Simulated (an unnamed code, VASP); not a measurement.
# MoS2: VASP beside the unnamed code, part 2 of 2

Wanted: the spread between two codes on one cell, functional and k mesh. The cell is taken from a series of VASP runs on this material, whose earlier steps may have relaxed, scaled or displaced it; both programs get it as it stands. Valence electrons are named where the data sets of a main pair hold unlike numbers.

VASP 6.6.1 and the unnamed code.

So far. Step 3 (unnamed code: single point, PBEsol): The run ends at a pressure of -0.77 GPa, with forces up to 0.0025 eV/Å.

## 5. VASP: single point, PBEsol, spin-orbit coupling

Level of this step: PBEsol, spin-orbit coupling, no spin polarisation; plane waves and PAW (Mo_sv, S) (VASP).

A single point takes one fixed geometry, so differences don't come from the geometry; what else differs is listed under the comparison.

File INCAR:

```
SYSTEM = MoS2
PREC = Accurate
ENCUT = 400
EDIFF = 1E-08
NELM = 100
ISMEAR = 0
SIGMA = 0.02
LREAL = .FALSE.
ALGO = Normal
GGA = PS
LNONCOLLINEAR = .TRUE.
MAGMOM = 0 0 0 0 0 0 0 0 0
NBANDS = 38
GGA_COMPAT = .FALSE.
LASPH = .TRUE.
LSORBIT = .TRUE.
LMAXMIX = 4
LORBIT = 11
LWAVE = .FALSE.
LCHARG = .FALSE.
KPAR = 4
```

File POSCAR:

```
MoS2
1.0
    1.5799999400      0.9122133910      6.1500000000
   -1.5799999400      0.9122133910      6.1500000000
    0.0000000000     -1.8244267820      6.1500000000
Mo S
1 2
Direct
    0.0000969778      0.0000969778      0.0000969778
    0.2493547625      0.2493547625      0.2493547625
    0.4175482597      0.4175482597      0.4175482597
```

File KPOINTS:

```
Automatic mesh
0
Gamma
10 10 10
0 0 0
```

File KPOINTS_OPT:

```
points round the band edges
26
Reciprocal
  0.5000000000   0.5000000000   0.5000000000 1
  0.1816890700   0.0000000000  -0.1816890700 1
  0.4979882816   0.5020117184   0.5000000000 1
  0.5020117184   0.4979882816   0.5000000000 1
  0.4988385338   0.4988385338   0.5023229323 1
  0.5011614662   0.5011614662   0.4976770677 1
  0.4921695768   0.4921695768   0.4921695768 1
  0.5078304232   0.5078304232   0.5078304232 1
  0.4924560560   0.5075439440   0.5000000000 1
  0.5075439440   0.4924560560   0.5000000000 1
  0.4956445019   0.4956445019   0.5087109962 1
  0.5043554981   0.5043554981   0.4912890038 1
  0.4706359130   0.4706359130   0.4706359130 1
  0.5293640870   0.5293640870   0.5293640870 1
  0.1796773516   0.0020117184  -0.1816890700 1
  0.1837007884  -0.0020117184  -0.1816890700 1
  0.1805276038  -0.0011614662  -0.1793661377 1
  0.1828505362   0.0011614662  -0.1840120023 1
  0.1738586468  -0.0078304232  -0.1895194932 1
  0.1895194932   0.0078304232  -0.1738586468 1
  0.1741451260   0.0075439440  -0.1816890700 1
  0.1892330140  -0.0075439440  -0.1816890700 1
  0.1773335719  -0.0043554981  -0.1729780738 1
  0.1860445681   0.0043554981  -0.1904000662 1
  0.1523249830  -0.0293640870  -0.2110531570 1
  0.2110531570   0.0293640870  -0.1523249830 1
```

The projector-augmented-wave data sets are Mo_sv and S (PBE family, release 64).

Started as:

```
$ mpirun -np 4 vasp_ncl
```

Numbers of over 12 decimals in the logs are rounded to 6 here.

The program printed:

```text
[banner, memory and clock lines left out]
running    4 mpi-ranks, on    1 nodes
[...]
[... a notice as in an earlier step ...]

 LDA part: xc-table for (Slater+PW92), standard interpolation
 POSCAR, INCAR and KPOINTS ok, starting setup
[...]
entering main loop
       N       E                     dE             d eps       ncg     rms          rms(c)
DAV:   1     0.176114714747E+03    0.17611E+03   -0.12038E+04 18296   0.106E+03
DAV:   2    -0.161229600524E+02   -0.19224E+03   -0.18454E+03 20160   0.310E+02
DAV:   3    -0.248620966470E+02   -0.87391E+01   -0.86063E+01 20354   0.610E+01
DAV:   4    -0.250018385678E+02   -0.13974E+00   -0.13960E+00 20164   0.808E+00
[...]
DAV:  16    -0.235431977232E+02    0.33603E-07   -0.12785E-07 17600   0.214E-03    0.140E-03
DAV:  17    -0.235431977012E+02    0.21973E-07   -0.23088E-08 18552   0.121E-03    0.102E-03
DAV:  18    -0.235431977032E+02   -0.20418E-08   -0.46818E-09 12180   0.578E-04
   1 F= -.23543198E+02 E0= -.23543198E+02  d E =-.104358E-86  mag=     0.0000    -0.0000     0.0000
 Start KPOINTS_OPT (optional k-point list driver)
k-point batch [1-26\26]
       N       E                     dE             ncg
DAV:   1     0.463230653337E+03   -0.91325E+04     2128
DAV:   2    -0.482498575020E+04   -0.52882E+04     2452
DAV:   3    -0.505161352127E+04   -0.22663E+03     2316
DAV:   4    -0.505554278816E+04   -0.39293E+01     2410
[...]
DAV:   8    -0.505562005603E+04   -0.25390E-05     2434
DAV:   9    -0.505562005613E+04   -0.10070E-06     1974
DAV:  10    -0.505562005613E+04   -0.42055E-08     1466
```

OUTCAR, selected parts (step 5):

```text
  Total       -0.5227008     -0.5227008      0.0372840      0.0000000      0.0000000     -0.0000000
  in kB      -15.7464928    -15.7464928      1.1231896      0.0000000      0.0000000     -0.0000000
  external PRESSURE =     -10.1232653 kB  Pullay stress =       0.0000000 kB

 POSITION                                       TOTAL-FORCE (eV/Angst)
 -----------------------------------------------------------------------------------
      0.00000      0.00000      0.00179         0.000000      0.000000      0.000304
      0.00000      0.00000      4.60060         0.000000      0.000000     -0.002369
      0.00000      0.00000      7.70377         0.000000     -0.000000      0.002066
 -----------------------------------------------------------------------------------
    total drift:                                0.000000      0.000000      0.000090

  FREE ENERGIE OF THE ION-ELECTRON SYSTEM (eV)
  ---------------------------------------------------
  free  energy   TOTEN  =       -23.5431977032 eV

  energy  without entropy=      -23.5431977032  energy(sigma->0) =      -23.54319770

 magnetization (x)
# of ion       s       p       d       tot
------------------------------------------
    1        0.000   0.000   0.000   0.000
    2       -0.000  -0.000   0.000  -0.000
    3        0.000   0.000   0.000   0.000
--------------------------------------------------
tot         -0.000  -0.000   0.000  -0.000

 magnetization (y)
# of ion       s       p       d       tot
------------------------------------------
    1       -0.000   0.000   0.000   0.000
    2        0.000   0.000   0.000   0.000
    3        0.000   0.000   0.000   0.000
--------------------------------------------------
tot         -0.000   0.000   0.000   0.000

 magnetization (z)
# of ion       s       p       d       tot
------------------------------------------
    1        0.000   0.000   0.000   0.000
    2        0.000   0.000   0.000   0.000
    3        0.000   0.000   0.000   0.000
--------------------------------------------------
tot          0.000   0.000   0.000   0.000

[... 1 part as in an earlier step ...]

[... 2 further parts left out ...]
[key lines of the parts left out:]
E-fermi :   7.8314
```

The run ends at a pressure of -1.01 GPa, with forces up to 0.0024 eV/Å.

## 6. The unnamed code: single point, PBEsol, spin-orbit coupling

The same cell, functional, mesh and smearing now go to the unnamed code, which takes its cutoff from its data sets.

The cell is taken from a series of VASP runs on this material, whose earlier steps may have relaxed, scaled or displaced it; both programs get it as it stands.

File input.yaml:

```yaml
crystal:
  lattice:
    - [1.57999994, 0.912213391, 6.15]
    - [-1.57999994, 0.912213391, 6.15]
    - [0.0, -1.824426782, 6.15]
  atoms:
    - { symbol: Mo, position: [9.69778e-05, 9.69778e-05, 9.69778e-05] }
    - { symbol: S, position: [0.2493547625, 0.2493547625, 0.2493547625] }
    - { symbol: S, position: [0.4175482597, 0.4175482597, 0.4175482597] }
hamiltonian:
  xc: pbesol
  pseudopotentials: { kind: paw_fr }
magnetization:
  noncollinear: true
  spin_orbit: true
kpoints:
  mp_grid: { grid: [10, 10, 10] }
scf:
  occupations: { method: gaussian, width: 0.02 }
  n_extra_bands: 8
output:
  forces: true
  stress: true
  eigenvalues: true
```

Started as:

```
$ dft run input.yaml --threads 2 --pin off --max-ram 4608MiB --backend cpu --events-out ev --progress --plain --runs-dir out
```

The program printed:

```text
[...]
non-collinear run that drives no moment, with spin-orbit: no starting moment large enough to seed its density (crystal.atoms[].spin), no starting occupations that ask for one, no magnetisation constraint and no magnetic field, so the semilocal B_xc is pinned to zero
Crystal: 3 atoms, lattice volume = 53.184 Å³
[...]
k-point 1: bands = [... 22 lower, 9.6981, 9.7045, 9.9857, 9.9889, 12.8820, 12.9260, 12.9383, 12.9833, ... 4 higher]
  k-point 2: bands = [... 22 lower, 9.5332, 9.5393, 9.7146, 9.7194, 12.2535, 12.2674, 12.9182, 12.9224, ... 4 higher]
  k-point 115: bands = [... 22 lower, 8.7784, 8.7784, 10.9894, 10.9894, 13.0738, 13.0738, 13.1484, 13.1484, ... 4 higher]
[key lines of the parts left out:]
SCF converged after 10 iterations
Magnetization: |M| = 0.0000 μB,  M = (+0.0000, +0.0000, +0.0000) μB
Free energy (F): -6671.319451 eV
Fermi energy:    11.422299 eV
P = ⅓ Tr σ = -0.7650 GPa (-7.650 kbar)
```

It took 47 s on 2 threads of Arm Neoverse N1, shared host; peak memory 0.67 GiB.

The run ends at a pressure of -0.77 GPa, with forces up to 0.0016 eV/Å.

## 7. Comparison

What differs besides the data sets and the points named for the pairs above, as far as they apply: spin-orbit coupling enters by fully relativistic files in the unnamed code and inside the spheres in VASP. Total energies have different zeros and are not compared.

Compared:

| quantity | unnamed code | VASP | difference |
| --- | --- | --- | --- |
| pressure (GPa) | -0.77 | -1.01 | +0.25 |
| gap as sampled (VASP's with further points off the mesh) (eV) | 0.866 | 0.854 | +0.012 |

The largest component of a force difference here is 4 meV/Å.

## 8. VASP: band structure, PBEsol

The same path points are solved in both programs, so levels can be compared one by one. The cell compared in this pair holds 53.99 Å³, against 53.18 Å³ for the pair before.

File INCAR:

```
SYSTEM = MoS2
PREC = Accurate
ENCUT = 400
EDIFF = 1E-06
NELM = 100
ISMEAR = 0
SIGMA = 0.02
LREAL = .FALSE.
ALGO = Normal
GGA = PS
NBANDS = 26
LASPH = .TRUE.
LORBIT = 11
LWAVE = .FALSE.
LCHARG = .FALSE.
KPAR = 4
ISIF = 2
```

File POSCAR:

```
MoS2
1.0
    1.5878999397      0.9167744580      6.1807500000
   -1.5878999397      0.9167744580      6.1807500000
    0.0000000000     -1.8335489159      6.1807500000
Mo S
1 2
Direct
    0.0000983577      0.0000983577      0.0000983577
    0.2500345212      0.2500345212      0.2500345212
    0.4168671211      0.4168671211      0.4168671211
```

KPOINTS is that of step 5.

File KPOINTS_OPT:

```
Line mode
16
Line-mode
Reciprocal
  0.00000000   0.00000000   0.00000000 GAMMA
  0.50000000   0.00000000   0.00000000 L

  0.50000000   0.00000000   0.00000000 L
  0.50000000   0.18133401  -0.18133401 B1

  0.81866599   0.50000000   0.18133401 B
  0.50000000   0.50000000   0.50000000 Z

  0.50000000   0.50000000   0.50000000 Z
  0.00000000   0.00000000   0.00000000 GAMMA

  0.00000000   0.00000000   0.00000000 GAMMA
  0.34066700   0.00000000  -0.34066700 X

  0.65933300   0.34066700   0.00000000 Q
  0.50000000   0.50000000   0.00000000 F

  0.50000000   0.50000000   0.00000000 F
  0.65933300   0.65933300   0.18133401 P1

  0.65933300   0.65933300   0.18133401 P1
  0.50000000   0.50000000   0.50000000 Z

  0.50000000   0.00000000   0.00000000 L
  0.81866599   0.34066700   0.34066700 P
```

Started as:

```
$ mpirun -np 4 vasp_std
```

The program printed:

```text
[... set-up lines as in an earlier step ...]
 entering main loop
       N       E                     dE             d eps       ncg     rms          rms(c)
DAV:   1     0.145249631477E+03    0.14525E+03   -0.11252E+04  6144   0.774E+02
DAV:   2    -0.196562715757E+02   -0.16491E+03   -0.15929E+03  7344   0.235E+02
DAV:   3    -0.248769635784E+02   -0.52207E+01   -0.51845E+01  7412   0.393E+01
DAV:   4    -0.249214271544E+02   -0.44464E-01   -0.44444E-01  7340   0.399E+00
[...]
DAV:  12    -0.234387684863E+02    0.15491E-04   -0.46314E-05  6596   0.330E-02    0.288E-02
DAV:  13    -0.234387754285E+02   -0.69422E-05   -0.68936E-06  6512   0.127E-02    0.627E-03
DAV:  14    -0.234387754683E+02   -0.39796E-07   -0.52629E-07  5700   0.360E-03
   1 F= -.23438775E+02 E0= -.23438775E+02  d E =-.563771E-57
 Start KPOINTS_OPT (optional k-point list driver)
k-point batch [1-116\144]
       N       E                     dE             ncg
DAV:   1    -0.963944905514E+04   -0.83142E+05     6296
DAV:   2    -0.282535168641E+05   -0.18614E+05     7400
DAV:   3    -0.288153145819E+05   -0.56180E+03     7310
DAV:   4    -0.288200864841E+05   -0.47719E+01     7278
DAV:   5    -0.288201497373E+05   -0.63253E-01     7290
DAV:   6    -0.288201509212E+05   -0.11839E-02     7344
DAV:   7    -0.288201509479E+05   -0.26699E-04     7306
DAV:   8    -0.288201509485E+05   -0.57994E-06     5292
k-point batch [117-144\144]
       N       E                     dE             ncg
DAV:   1     0.518044330521E+05   -0.21516E+05     1520
DAV:   2     0.473296833417E+05   -0.44747E+04     1810
DAV:   3     0.471966061931E+05   -0.13308E+03     1848
DAV:   4     0.471954975866E+05   -0.11086E+01     1758
DAV:   5     0.471954832632E+05   -0.14323E-01     1818
DAV:   6     0.471954829983E+05   -0.26492E-03     1782
DAV:   7     0.471954829923E+05   -0.59112E-05     1808
DAV:   8     0.471954829922E+05   -0.12579E-06     1332
```

OUTCAR, selected parts (step 8):

```text
  Total       -1.0044784     -1.0044784     -0.0404210      0.0000000     -0.0000000      0.0000000
  in kB      -29.8107652    -29.8107652     -1.1996099      0.0000000     -0.0000000      0.0000000
  external PRESSURE =     -20.2737135 kB  Pullay stress =       0.0000000 kB

 POSITION                                       TOTAL-FORCE (eV/Angst)
 -----------------------------------------------------------------------------------
      0.00000      0.00000      0.00182         0.000000      0.000000      0.001037
      0.00000      0.00000      4.63620         0.000000     -0.000000     -0.000171
      0.00000      0.00000      7.72965         0.000000     -0.000000     -0.000866
 -----------------------------------------------------------------------------------
    total drift:                                0.000000      0.000000      0.000013

  FREE ENERGIE OF THE ION-ELECTRON SYSTEM (eV)
  ---------------------------------------------------
  free  energy   TOTEN  =       -23.4387754683 eV

  energy  without entropy=      -23.4387754683  energy(sigma->0) =      -23.43877547

[... 3 further parts left out ...]
[key lines of the parts left out:]
E-fermi :   7.5976
```

The run ends at a pressure of -2.03 GPa, with forces up to 0.0010 eV/Å.

## 9. The unnamed code: band structure, PBEsol

The same cell, functional, mesh and smearing now go to the unnamed code, which takes its cutoff from its data sets.

The cell is taken from a series of VASP runs on this material, whose earlier steps may have relaxed, scaled or displaced it; both programs get it as it stands.

File input.yaml:

```yaml
crystal:
  lattice:
    - [1.5878999397, 0.916774458, 6.18075]
    - [-1.5878999397, 0.916774458, 6.18075]
    - [0.0, -1.8335489159, 6.18075]
  atoms:
    - { symbol: Mo, position: [9.83577e-05, 9.83577e-05, 9.83577e-05] }
    - { symbol: S, position: [0.2500345212, 0.2500345212, 0.2500345212] }
    - { symbol: S, position: [0.4168671211, 0.4168671211, 0.4168671211] }
hamiltonian:
  xc: pbesol
  pseudopotentials: { kind: paw }
kpoints:
  mp_grid: { grid: [10, 10, 10] }
  band_path:
    path:
      - [0.0, 0.0, 0.0]
      - [0.13333, 0.0, 0.0]
      - [0.3, 0.0, 0.0]
      - [0.46667, 0.0, 0.0]
      - [0.5, 0.03627, -0.03627]
      - [0.5, 0.09671, -0.09671]
      - [0.5, 0.15716, -0.15716]
      - [0.77618, 0.5, 0.22382]
      - [0.66996, 0.5, 0.33004]
      - [0.56373, 0.5, 0.43627]
      - [0.5, 0.5, 0.5]
      - [0.46667, 0.46667, 0.46667]
      - [0.3, 0.3, 0.3]
      - [0.13333, 0.13333, 0.13333]
      - [0.0, 0.0, 0.0]
      - [0.11356, 0.0, -0.11356]
      - [0.18169, 0.0, -0.18169]
      - [0.2044, 0.0, -0.2044]
      - [0.31796, 0.0, -0.31796]
      - [0.62747, 0.37253, 0.0]
      - [0.57436, 0.42564, 0.0]
      - [0.52124, 0.47876, 0.0]
      - [0.52124, 0.52124, 0.02418]
      - [0.57436, 0.57436, 0.08462]
      - [0.62747, 0.62747, 0.14507]
      - [0.64871, 0.64871, 0.20258]
      - [0.5956, 0.5956, 0.3088]
      - [0.54249, 0.54249, 0.41502]
      - [0.5, 0.0, 0.0]
      - [0.60622, 0.11356, 0.11356]
      - [0.71244, 0.22711, 0.22711]
      - [0.81867, 0.34067, 0.34067]
    npoints: 1
scf:
  occupations: { method: gaussian, width: 0.02 }
  n_extra_bands: 7
output:
  forces: true
  stress: true
  eigenvalues: true
  write_density: true
  write_potential: true
  elf: true
  volumetric_format: npy
```

Started as:

```
$ dft run input.yaml --threads 2 --pin off --max-ram 4608MiB --backend cpu --events-out ev --progress --plain --runs-dir out
```

The program printed:

```text
[...]
Crystal: 3 atoms, lattice volume = 53.986 Å³
Basis set: ecut = 420 eV, 1035 PW (Γ), FFT grids on a1−a2, a2, −a2+a3, exchange–correlation on 48×90×48 points (8 copies of the dense FFT grid, shifted against one another)
Bands: 20, of which v1, the nominal top of the filled ones, is band 13 counted from 1 (12 counted from 0)
Symmetry: 6 space group operations
[...]
k-point 0: bands = [... 9 lower, 8.4360, 8.4360, 9.5124, 9.5872, 12.7461, 12.7461, 13.1614, 13.1614, ... 3 higher]
  k-point 1: bands = [... 9 lower, 7.9249, 8.2008, 9.5078, 9.7550, 12.6454, 12.6959, 12.9640, 13.0351, ... 3 higher]
  k-point 2: bands = [... 9 lower, 7.6925, 7.9059, 9.3254, 9.4973, 12.0324, 12.6544, 12.9655, 13.5124, ... 3 higher]
  k-point 115: bands = [... 9 lower, 7.3003, 8.4629, 8.4629, 10.7571, 12.8363, 12.8363, 13.0346, 13.0346, ... 3 higher]
[key lines of the parts left out:]
SCF converged after 8 iterations
Free energy (F): -6670.158007 eV
Fermi energy:    11.217721 eV
P = ⅓ Tr σ = -1.7705 GPa (-17.705 kbar)
```

It took 17 s on 2 threads; peak memory 0.41 GiB; 32 s of CPU time.

## 10. Side by side

Compared:

| quantity | unnamed code | VASP | difference |
| --- | --- | --- | --- |
| pressure (GPa) | -1.77 | -2.03 | +0.26 |
| gap over the path points (eV) | 0.888 | 0.904 | -0.016 |

Levels at points of the path, from each program's valence-band top (eV; 4 filled, then empty):

| k (reciprocal lattice) | unnamed code | VASP |
| --- | --- | --- |
| 0.000 0.000 0.000 | -2.32 -2.32 -1.25 -1.17 1.99 1.99 2.40 | -2.31 -2.31 -1.25 -1.16 2.00 2.00 2.42 |
| 0.133 0.000 0.000 | -3.11 -2.71 -1.27 -1.02 1.66 1.94 2.13 | -3.10 -2.70 -1.27 -1.02 1.68 1.96 2.14 |
| 0.300 0.000 0.000 | -3.56 -2.29 -1.90 -1.72 1.28 1.62 2.83 | -3.55 -2.28 -1.91 -1.71 1.29 1.63 2.86 |
| 0.467 0.000 0.000 | -4.01 -2.31 -1.68 -1.53 1.53 1.92 3.37 | -4.00 -2.32 -1.67 -1.52 1.55 1.94 3.40 |
| 0.500 0.036 -0.036 | -3.99 -2.35 -2.07 -1.32 1.53 1.98 3.18 | -3.98 -2.36 -2.06 -1.31 1.54 2.00 3.20 |
| 0.500 0.097 -0.097 | -3.79 -3.29 -2.56 -1.08 1.28 2.26 2.59 | -3.79 -3.29 -2.57 -1.07 1.29 2.28 2.61 |
| 0.500 0.157 -0.157 | -4.30 -3.63 -2.86 -0.79 0.90 2.23 2.88 | -4.31 -3.62 -2.87 -0.78 0.92 2.25 2.90 |
| 0.776 0.500 0.224 | -4.15 -4.07 -2.51 -1.09 1.34 2.27 2.69 | -4.15 -4.07 -2.51 -1.08 1.35 2.29 2.71 |
| 0.670 0.500 0.330 | -4.17 -2.83 -1.94 -1.58 1.43 1.79 2.13 | -4.17 -2.82 -1.93 -1.57 1.45 1.82 2.14 |
| 0.564 0.500 0.436 | -3.27 -2.61 -2.10 -0.35 1.82 2.05 2.15 | -3.26 -2.60 -2.09 -0.35 1.84 2.06 2.17 |

The largest component of a force difference here is 3 meV/Å. Among the levels compared at these points, filled levels agree within 14 meV and empty ones within 35 meV.

## 11. Summary of results

```
difference in gap as sampled (VASP's with further points off the mesh) (single point, PBEsol)                      : 0.016 eV
difference in gap as sampled (VASP's with further points off the mesh) (single point, PBEsol, spin-orbit coupling) : 0.012 eV
largest difference of a filled level at the path points (band structure, PBEsol)                                   : 14 meV
```

The difference in gap as sampled (VASP's with further points off the mesh) is 0.016 eV (single point, PBEsol), within the 0.08 eV picked in this series as the mark of a large difference. 4 further pairs of this series are not shown here. Such differences can come from data sets, numerical settings and the points named under the comparisons, not from the functional's error against experiment.

## Rerun: two gaps read on unlike k points

The main run discussed here is from an earlier part, so its input isn't shown above.

Besides its 10×10×10 mesh, VASP's effective-mass run of MoS2 at PBEsol was given 26 more k points in KPOINTS_OPT, and its gap of 0.883 eV was read over all of them. It found its conduction bottom at (0.179, 0.001, -0.18), off the mesh. The unnamed code's gap is read on the mesh alone, so a comparison of the two mixes the programs' difference with one of sampling.

Below, "first run" is VASP's effective-mass run of MoS2 at PBEsol, whose input and log are not printed here. The rerun leaves KPOINTS_OPT out, so that both programs see the same points.

Started by `mpirun -np 4 vasp_std`, the last run ends with:

```text
DAV:  15    -0.234448019838E+02   -0.28568E-07   -0.59417E-07  4963   0.430E-03    0.211E-03
DAV:  16    -0.234448019645E+02    0.19239E-07   -0.14212E-07  5363   0.256E-03    0.127E-03
DAV:  17    -0.234448019735E+02   -0.89403E-08   -0.78400E-09  3113   0.715E-04
   1 F= -.23444802E+02 E0= -.23444802E+02  d E =-.388719E-78
```

The runs side by side:

| run | k mesh | extra k points | gap (eV) |
| --- | --- | --- | --- |
| first run | 10×10×10 | 26 | 0.883 |
| the same again | 10×10×10 | 26 | 0.883 |
| rerun | 10×10×10 | 0 | 0.916 |

The first run was on 4 MPI ranks of Intel Xeon 6975P-C (Granite Rapids), shared host. The later ones used another build of VASP 6.6.1, on AMD EPYC (Zen 3 and Zen 4) in virtual machines on shared hosts, so their times compare only roughly.

The following had the same fault, and got the rerun's setting too:

| run | quantity | first | rerun |
| --- | --- | --- | --- |
| PBEsol with spin-orbit coupling effective-mass run (step 5) | gap (eV) | 0.854 | 0.884 |

On the mesh alone VASP's gap is 0.916 eV. The first run's 0.883 eV is the better estimate of the gap itself, since it saw more of the zone, but only the rerun's can be set beside the unnamed code's (differences are the unnamed code less VASP):

| gap (eV) | unnamed code | VASP, first | VASP, rerun | difference, first | difference, rerun |
| --- | --- | --- | --- | --- | --- |
| PBEsol effective-mass run (log not printed here), the unnamed code on PAW | 0.900 | 0.883 | 0.916 | +0.016 | -0.017 |
| PBEsol with spin-orbit coupling effective-mass run (step 5) | 0.866 | 0.854 | 0.884 | +0.012 | -0.017 |

For these pairs, the last column replaces the difference in the gap given above, and any verdict drawn from it.

[Lines on the potential files, build, host, timing and source positions are cut from VASP's logs without a mark.]

[Logs are printed without paths, hosts, clocks, repeated set-up lines and the standing remarks that a program may print on its own settings, such as how far it seeks lower states.]

[Hosts, paths, dates, database ids (printed as entryN), source tags and the programs' standing remarks are cut or masked in the printed files.]

[VASP runs that did not converge can be left out without a line of their own.]
